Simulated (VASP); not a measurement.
# CsPbBr3: formation energy of a point defect, part 3 of 10

How easily does a point defect form in CsPbBr3? The host is relaxed first, then a supercell is run with and without the defect. The start is a cell from a database of measured crystal structures.

VASP 6.6.1, plane waves and PAW; the level of theory is named at each step.

So far. Step 2 (The host at zero pressure): The run ended after 3 ionic steps, 0.070 eV below its first step, once forces and stress met EDIFFG = -0.02. Step 3 (Relax the host again, on a new basis): The run ended after 3 ionic steps, 0.005 eV below its first step, once forces and stress met EDIFFG = -0.02. The relaxed cell has a = 5.773 Å (conventional setting).

## Step 4: Screening in the host

Level of this step: LDA; plane waves and PAW (Pb, Cs_sv, Br) (VASP).

Charged cells interact with their images through the host's screening, so the correction needs its dielectric constant.

INCAR reads:

```
SYSTEM = CsPbBr3
PREC = Accurate
ENCUT = 320
EDIFF = 1E-08
NELM = 120
ISMEAR = 0
SIGMA = 0.05
LREAL = .FALSE.
ALGO = Normal
GGA = CA
NBANDS = 23
LWAVE = .FALSE.
LCHARG = .FALSE.
KPAR = 4
LASPH = .TRUE.
LEPSILON = .TRUE.
IBRION = 8
NSW = 1
```

POSCAR reads:

```
CsPbBr3
1.0
    5.7730683798      0.0000000000      0.0000000000
    0.0000000000      5.7730683798      0.0000000000
    0.0000000000      0.0000000000      5.7730683798
Pb Cs Br
1 1 3
Direct
    0.5000000000      0.5000000000      0.5000000000
    0.0000000000      0.0000000000      0.0000000000
    0.5000000000      0.5000000000      0.0000000000
    0.5000000000      0.0000000000      0.5000000000
    0.0000000000      0.5000000000      0.5000000000
```

KPOINTS reads:

```
Automatic mesh
0
Gamma
4 4 4
0 0 0
```

Potentials, in the order of the species: Pb, Cs_sv and Br (LDA family, release 64).

On the command line:

```
$ mpirun -np 4 vasp_std
```

The program printed:

```text
[... set-up lines as in an earlier step ...]
 entering main loop
       N       E                     dE             d eps       ncg     rms          rms(c)
DAV:   1     0.175722537088E+03    0.17572E+03   -0.10153E+04   460   0.833E+02
DAV:   2    -0.206484980291E+01   -0.17779E+03   -0.17374E+03   654   0.174E+02
DAV:   3    -0.181829375928E+02   -0.16118E+02   -0.16071E+02   558   0.598E+01
DAV:   4    -0.183840664493E+02   -0.20113E+00   -0.20092E+00   572   0.814E+00
DAV:   5    -0.183868980404E+02   -0.28316E-02   -0.28311E-02   551   0.942E-01    0.125E+01
DAV:   6    -0.179418309373E+02    0.44507E+00   -0.73758E-01   551   0.332E+00    0.739E+00
DAV:   7    -0.178871179025E+02    0.54713E-01   -0.44156E-01   502   0.250E+00    0.254E+00
DAV:   8    -0.178809610384E+02    0.61569E-02   -0.37630E-02   572   0.835E-01    0.149E+00
DAV:   9    -0.178794364097E+02    0.15246E-02   -0.76361E-03   509   0.350E-01    0.424E-01
DAV:  10    -0.178794810454E+02   -0.44636E-04   -0.36239E-04   579   0.940E-02    0.844E-02
DAV:  11    -0.178794862880E+02   -0.52426E-05   -0.51278E-05   538   0.325E-02    0.570E-02
DAV:  12    -0.178794846779E+02    0.16101E-05   -0.20421E-05   595   0.187E-02    0.304E-02
DAV:  13    -0.178794844328E+02    0.24507E-06   -0.21803E-06   545   0.713E-03    0.151E-02
DAV:  14    -0.178794843677E+02    0.65169E-07   -0.17535E-07   586   0.200E-03    0.837E-03
DAV:  15    -0.178794843437E+02    0.23972E-07   -0.17998E-07   551   0.165E-03    0.163E-03
DAV:  16    -0.178794843428E+02    0.86970E-09   -0.12702E-08   377   0.530E-04
   1 F= -.17879484E+02 E0= -.17879484E+02  d E =-.382397E-12
 Linear response reoptimize wavefunctions to high precision
DAV:   1    -0.178794843428E+02    0.44565E-10   -0.94132E-10   370   0.175E-04
 Linear response G [H, r] |phi>, progress :
  Direction:   1
       N       E                     dE             d eps       ncg     rms
RMM:   1    -0.183943748912E+03   -0.18394E+03   -0.31399E+01   972   0.890E+01
RMM:   2    -0.176068292592E+03    0.78755E+01   -0.12765E+01   762   0.175E+01
RMM:   3    -0.176272264695E+03   -0.20397E+00   -0.27321E-01   774   0.227E+00
RMM:   4    -0.176279540316E+03   -0.72756E-02   -0.12343E-02   811   0.442E-01
RMM:   5    -0.176279894629E+03   -0.35431E-03   -0.65224E-04   824   0.794E-02
RMM:   6    -0.176279912149E+03   -0.17520E-04   -0.96826E-06   845   0.172E-02
RMM:   7    -0.176279914262E+03   -0.21130E-05   -0.11750E-05   852   0.483E-03
RMM:   8    -0.176279913838E+03    0.42392E-06   -0.14127E-04   829   0.251E-03
RMM:   9    -0.176279914140E+03   -0.30208E-06   -0.13995E-04   755   0.209E-03
RMM:  10    -0.176279913852E+03    0.28796E-06    0.79009E-05   693   0.199E-03
RMM:  11    -0.176279913746E+03    0.10593E-06    0.81562E-05   662   0.198E-03
RMM:  12    -0.176279913887E+03   -0.14110E-06    0.97754E-05   645   0.198E-03
 Linear response G [H, r] |phi>, progress :
  Direction:   2
       N       E                     dE             d eps       ncg     rms
RMM:   1    -0.160216392537E+03   -0.16022E+03    0.17319E+02   955   0.890E+01
RMM:   2    -0.148758930372E+03    0.11457E+02   -0.13975E+01   758   0.176E+01
RMM:   3    -0.149018101719E+03   -0.25917E+00   -0.36021E-01   802   0.242E+00
RMM:   4    -0.149028787050E+03   -0.10685E-01   -0.16474E-02   830   0.470E-01
RMM:   5    -0.149029345164E+03   -0.55811E-03   -0.13324E-03   836   0.887E-02
RMM:   6    -0.149029360497E+03   -0.15333E-04    0.76945E-05   849   0.192E-02
RMM:   7    -0.149029368398E+03   -0.79010E-05    0.46324E-04   873   0.558E-03
RMM:   8    -0.149029369961E+03   -0.15632E-05    0.13487E-04   892   0.280E-03
RMM:   9    -0.149029373380E+03   -0.34188E-05    0.18628E-05   838   0.227E-03
RMM:  10    -0.149029374518E+03   -0.11381E-05    0.11385E-04   797   0.216E-03
RMM:  11    -0.149029371627E+03    0.28911E-05    0.21247E-04   751   0.215E-03
RMM:  12    -0.149029375314E+03   -0.36866E-05    0.15059E-04   739   0.215E-03
 Linear response G [H, r] |phi>, progress :
  Direction:   3
       N       E                     dE             d eps       ncg     rms
RMM:   1    -0.145324972312E+03   -0.14532E+03    0.33019E+02   926   0.881E+01
RMM:   2    -0.131625484684E+03    0.13699E+02   -0.13421E+01   752   0.170E+01
RMM:   3    -0.131861454517E+03   -0.23597E+00   -0.40048E-01   793   0.235E+00
RMM:   4    -0.131869886138E+03   -0.84316E-02   -0.15347E-02   815   0.461E-01
RMM:   5    -0.131870264178E+03   -0.37804E-03   -0.10748E-03   821   0.866E-02
RMM:   6    -0.131870270490E+03   -0.63118E-05    0.59106E-05   837   0.187E-02
RMM:   7    -0.131870263028E+03    0.74619E-05    0.22564E-04   837   0.539E-03
RMM:   8    -0.131870284154E+03   -0.21126E-04    0.56961E-05   850   0.269E-03
RMM:   9    -0.131870276107E+03    0.80469E-05    0.37626E-04   799   0.219E-03
RMM:  10    -0.131870275826E+03    0.28139E-06    0.13051E-04   755   0.209E-03
RMM:  11    -0.131870269885E+03    0.59410E-05    0.19075E-04   727   0.208E-03
RMM:  12    -0.131870269371E+03    0.51421E-06    0.20700E-04   707   0.207E-03
 Linear response to external field (no local field effect), progress :
  Direction:   1
       N       E                     dE             d eps       ncg     rms          rms(c)
RMM:   1    -0.588039428100E+01   -0.58804E+01   -0.39431E+01   855   0.535E+00
RMM:   2    -0.626738404042E+01   -0.38699E+00   -0.16492E-01   769   0.102E+00
RMM:   3    -0.627317808303E+01   -0.57940E-02   -0.96311E-03   790   0.135E-01
RMM:   4    -0.627351268816E+01   -0.33461E-03   -0.48302E-04   814   0.270E-02
RMM:   5    -0.627353900270E+01   -0.26315E-04   -0.57006E-05   784   0.633E-03
RMM:   6    -0.627354142980E+01   -0.24271E-05   -0.34669E-06   677   0.168E-03
RMM:   7    -0.627354187380E+01   -0.44401E-06   -0.19662E-05   554   0.506E-04
RMM:   8    -0.627354185185E+01    0.21958E-07    0.58173E-06   484   0.170E-04
RMM:   9    -0.627354185696E+01   -0.51187E-08   -0.10629E-05   457   0.114E-04
RMM:  10    -0.627354185451E+01    0.24581E-08    0.18315E-06   451   0.998E-05
RMM:  11    -0.627354185101E+01    0.35014E-08   -0.26412E-06   419   0.980E-05
RMM:  12    -0.627354185739E+01   -0.63838E-08   -0.56923E-06   413   0.988E-05
RMM:  13    -0.627354185733E+01    0.55601E-10   -0.31403E-06   404   0.982E-05
 change of polarisation eV/A/(eV/A) component  1 :    12.547    -0.165    -0.062
 dielectric tensor                  component  1 :    12.800    -0.155    -0.058
 Linear response to external field (no local field effect), progress :
  Direction:   2
       N       E                     dE             d eps       ncg     rms          rms(c)
RMM:   1    -0.353980185023E+01   -0.35398E+01   -0.22599E+01   870   0.458E+00
[...]
dielectric tensor                  component  1 :     8.055    -0.118    -0.118
 Linear response to external field, progress :
  Direction:   2
       N       E                     dE             d eps       ncg     rms          rms(c)
RMM:   1    -0.376274955503E+01   -0.37627E+01   -0.24032E+01  1547   0.461E+00
RMM:   2    -0.401010706321E+01   -0.24736E+00   -0.15920E-01  1400   0.848E-01    0.500E+00
RMM:   3    -0.383665404544E+01    0.17345E+00   -0.23726E-01  1338   0.178E+00    0.232E+00
RMM:   4    -0.386433485106E+01   -0.27681E-01   -0.17776E-01  1373   0.156E+00    0.591E-01
RMM:   5    -0.390669984149E+01   -0.42365E-01   -0.60060E-03  1421   0.377E-01    0.119E-01
RMM:   6    -0.390654862702E+01    0.15121E-03   -0.32456E-04  1442   0.687E-02    0.296E-02
RMM:   7    -0.390800870658E+01   -0.14601E-02   -0.38573E-05  1456   0.233E-02    0.889E-03
RMM:   8    -0.390838349873E+01   -0.37479E-03   -0.12635E-05  1435   0.575E-03    0.543E-03
RMM:   9    -0.390846769720E+01   -0.84198E-04   -0.42697E-06  1478   0.154E-03    0.393E-04
RMM:  10    -0.390847654246E+01   -0.88453E-05    0.19275E-06  1438   0.598E-04    0.344E-04
RMM:  11    -0.390848479941E+01   -0.82570E-05   -0.43432E-06  1382   0.215E-04    0.703E-05
RMM:  12    -0.390848557923E+01   -0.77981E-06    0.96022E-07   992   0.905E-05    0.228E-05
RMM:  13    -0.390848525542E+01    0.32381E-06    0.67092E-07   722   0.662E-05    0.578E-06
 change of polarisation eV/A/(eV/A) component  2 :    -0.126     7.501    -0.126
 dielectric tensor                  component  2 :    -0.118     8.055    -0.118
 Linear response to external field, progress :
  Direction:   3
       N       E                     dE             d eps       ncg     rms          rms(c)
RMM:   1    -0.376350219242E+01   -0.37635E+01   -0.24039E+01  1541   0.460E+00
RMM:   2    -0.400990258000E+01   -0.24640E+00   -0.10867E-01  1401   0.841E-01    0.500E+00
RMM:   3    -0.383658130662E+01    0.17332E+00   -0.23347E-01  1323   0.178E+00    0.232E+00
RMM:   4    -0.386452099506E+01   -0.27940E-01   -0.17902E-01  1361   0.157E+00    0.593E-01
RMM:   5    -0.390664411659E+01   -0.42123E-01   -0.60099E-03  1417   0.379E-01    0.114E-01
RMM:   6    -0.390658327432E+01    0.60842E-04   -0.36008E-04  1439   0.730E-02    0.318E-02
RMM:   7    -0.390803838845E+01   -0.14551E-02    0.11296E-05  1448   0.232E-02    0.887E-03
RMM:   8    -0.390841243087E+01   -0.37404E-03   -0.89935E-05  1434   0.576E-03    0.500E-03
RMM:   9    -0.390849534471E+01   -0.82914E-04   -0.43478E-06  1480   0.155E-03    0.395E-04
RMM:  10    -0.390850381964E+01   -0.84749E-05    0.28486E-07  1426   0.589E-04    0.333E-04
RMM:  11    -0.390851271597E+01   -0.88963E-05   -0.30350E-06  1386   0.216E-04    0.838E-05
RMM:  12    -0.390851339550E+01   -0.67953E-06   -0.15814E-06  1004   0.916E-05    0.197E-05
RMM:  13    -0.390851307824E+01    0.31725E-06    0.23789E-06   733   0.657E-05    0.820E-06
 change of polarisation eV/A/(eV/A) component  3 :    -0.059    -0.192     7.501
 dielectric tensor                  component  3 :    -0.056    -0.181     8.055
 Linear response DOF=           4
 Linear response progress:
  Degree of freedom:   1/  4
       N       E                     dE             d eps       ncg     rms          rms(c)
RMM:   1    -0.193017584009E-01   -0.19302E-01   -0.27432E-03  1495   0.600E-01
RMM:   2    -0.188278814456E-01    0.47388E-03   -0.10923E-03  1381   0.116E-01    0.183E-01
RMM:   3    -0.186408589476E-01    0.18702E-03   -0.37053E-05  1374   0.201E-02    0.111E-01
RMM:   4    -0.184058630541E-01    0.23500E-03   -0.28984E-05  1333   0.191E-02    0.849E-03
RMM:   5    -0.183990151293E-01    0.68479E-05   -0.86980E-07  1445   0.323E-03    0.237E-03
RMM:   6    -0.184095095016E-01   -0.10494E-04   -0.21046E-07  1331   0.149E-03    0.308E-04
RMM:   7    -0.184098432499E-01   -0.33375E-06   -0.51763E-09  1464   0.283E-04    0.198E-04
RMM:   8    -0.184096470972E-01    0.19615E-06   -0.19397E-09  1449   0.156E-04    0.806E-05
RMM:   9    -0.184096443335E-01    0.27637E-08   -0.44239E-09  1485   0.337E-05    0.214E-05
 first order change of Fermi-energy   0.50491E-04
 force on displaced ion       1 direction 1 :  -2.794  -0.000   0.000
 Born effective charge ion    1 direction 1 :   4.186   0.000   0.000
 Linear response progress:
  Degree of freedom:   2/  4
       N       E                     dE             d eps       ncg     rms          rms(c)
RMM:   1    -0.181293593199E+00   -0.18129E+00    0.97155E-02  1556   0.104E+00
RMM:   2    -0.182530173933E+00   -0.12366E-02   -0.19506E-03  1318   0.158E-01    0.190E-02
RMM:   3    -0.182613791898E+00   -0.83618E-04   -0.59686E-05  1398   0.286E-02    0.732E-03
RMM:   4    -0.182650936499E+00   -0.37145E-04   -0.76508E-06  1445   0.102E-02    0.194E-03
RMM:   5    -0.182661922970E+00   -0.10986E-04   -0.42515E-07  1469   0.248E-03    0.763E-04
RMM:   6    -0.182663599628E+00   -0.16767E-05   -0.35988E-08  1477   0.804E-04    0.321E-04
RMM:   7    -0.182661812641E+00    0.17870E-05   -0.22708E-09  1487   0.182E-04    0.572E-05
RMM:   8    -0.182661354636E+00    0.45800E-06    0.38280E-10  1494   0.539E-05    0.135E-05
RMM:   9    -0.182661211200E+00    0.14344E-06    0.28900E-09  1493   0.260E-05    0.542E-06
RMM:  10    -0.182661214390E+00   -0.31895E-08    0.37643E-09  1425   0.146E-05    0.806E-07
 first order change of Fermi-energy   0.38594E-04
 force on displaced ion       2 direction 1 :   0.010  -0.000   0.000
 Born effective charge ion    2 direction 1 :   1.310   0.000   0.000
 Linear response progress:
  Degree of freedom:   3/  4
       N       E                     dE             d eps       ncg     rms          rms(c)
RMM:   1    -0.147941740417E+00   -0.14794E+00    0.71408E-02  2290   0.140E+00
RMM:   2    -0.147460124014E+00    0.48162E-03   -0.23829E-03  1992   0.178E-01    0.358E-02
RMM:   3    -0.147660289957E+00   -0.20017E-03   -0.95812E-05  2088   0.334E-02    0.220E-02
RMM:   4    -0.147881252769E+00   -0.22096E-03   -0.44107E-05  2074   0.215E-02    0.759E-03
RMM:   5    -0.147882647800E+00   -0.13950E-05   -0.16803E-06  2208   0.495E-03    0.335E-03
RMM:   6    -0.147874508708E+00    0.81391E-05   -0.11647E-07  2090   0.113E-03    0.922E-04
RMM:   7    -0.147877895855E+00   -0.33871E-05   -0.65396E-08  2018   0.713E-04    0.351E-04
RMM:   8    -0.147874932859E+00    0.29630E-05   -0.17533E-09  2190   0.226E-04    0.121E-04
RMM:   9    -0.147875363938E+00   -0.43108E-06   -0.10173E-09  2232   0.712E-05    0.357E-05
RMM:  10    -0.147875298175E+00    0.65763E-07    0.23931E-09  2210   0.211E-05    0.158E-05
RMM:  11    -0.147875369405E+00   -0.71230E-07    0.40568E-08  2223   0.127E-05    0.232E-06
RMM:  12    -0.147875361585E+00    0.78200E-08    0.24570E-08  1816   0.728E-06    0.150E-06
 first order change of Fermi-energy  -0.13682E-04
 force on displaced ion       3 direction 1 :   0.121   0.000   0.000
 Born effective charge ion    3 direction 1 :  -0.348   0.000   0.000
 Linear response progress:
  Degree of freedom:   4/  4
       N       E                     dE             d eps       ncg     rms          rms(c)
RMM:   1    -0.146494695036E+00   -0.14649E+00    0.11196E-01  1540   0.143E+00
RMM:   2    -0.147782489473E+00   -0.12878E-02   -0.20145E-03  1315   0.175E-01    0.210E-01
RMM:   3    -0.148093859908E+00   -0.31137E-03   -0.12866E-04  1282   0.386E-02    0.132E-01
RMM:   4    -0.148572804809E+00   -0.47894E-03   -0.11747E-04  1268   0.357E-02    0.204E-02
RMM:   5    -0.148492952559E+00    0.79852E-04   -0.90263E-06  1344   0.103E-02    0.530E-03
RMM:   6    -0.148486111626E+00    0.68409E-05   -0.38306E-07  1449   0.191E-03    0.232E-03
RMM:   7    -0.148489720192E+00   -0.36086E-05   -0.12837E-07  1312   0.107E-03    0.406E-04
RMM:   8    -0.148488594556E+00    0.11256E-05   -0.43619E-09  1496   0.221E-04    0.195E-04
RMM:   9    -0.148488595743E+00   -0.11866E-08   -0.96888E-08  1445   0.773E-05    0.575E-05
 first order change of Fermi-energy  -0.19362E-03
 force on displaced ion       3 direction 3 :   0.000  -0.000  -3.169
 Born effective charge ion    3 direction 3 :   0.000   0.000  -6.185
 Born effective charges drift removed
 Linear response finished
```

It took 5.2 min on 4 MPI ranks of AMD EPYC 7R43, shared host; peak memory 1.2 GiB; 19 min of CPU time.

## A fault in the set-up: too coarse a k mesh for the dielectric tensor

The dielectric tensor of the dielectric run in step 4 comes from a 4×4×4 mesh. It converges far more slowly with the k mesh than the energy does, because the transitions with the least energy weigh most and often lie in a small part of the zone. VASP doesn't warn of that, so only denser meshes can show it.

The rerun has a denser mesh (without the modes, to save time). Changes to INCAR:

```diff
-IBRION = 8
-NSW = 1
```

KPOINTS:

```
Automatic mesh
0
Gamma
16 16 16
0 0 0
```

VASP rounds the bands to 24 for these ranks. The runs side by side:

| run | k mesh | ε∞ xx | wall time |
| --- | --- | --- | --- |
| first run | 4×4×4 | 8.055 | 5.2 min |
| the same again | 4×4×4 | 8.055 | 65 s |
| test | 6×6×6 | 6.168 | 48 s |
| test | 8×8×8 | 5.638 | 79 s |
| test | 12×12×12 | 5.396 | 3 min |
| rerun | 16×16×16 | 5.363 | 6.2 min |

The last two rows agree within 0.034 in ε∞, so these results are converged in this setting to about that. The first run was on 4 MPI ranks of AMD EPYC 7R43 (Zen 3), shared host. The new runs used another build of VASP 6.6.1, on 16 MPI ranks of AMD EPYC (Zen 4) in a virtual machine, shared host.

ε∞ xx goes from 8.055 to 5.363 (-33.4 %). The new values replace the first ones. The other numbers above are still those of the first settings.

[end of part 3 of 10]

[Lines on the potential files, build, host, timing and source positions are cut from VASP's logs without a mark.]

[Logs are printed without paths, hosts, clocks, repeated set-up lines and the standing remarks that a program may print on its own settings, such as how far it seeks lower states.]

[Hosts, paths, dates, database ids (printed as entryN), source tags and the programs' standing remarks are cut or masked in the printed files.]

[In band tables of VASP the shares of atoms and orbitals are scaled to a sum of 1 inside the atoms' spheres.]

[Runs that stopped without an error message from VASP are left out.]
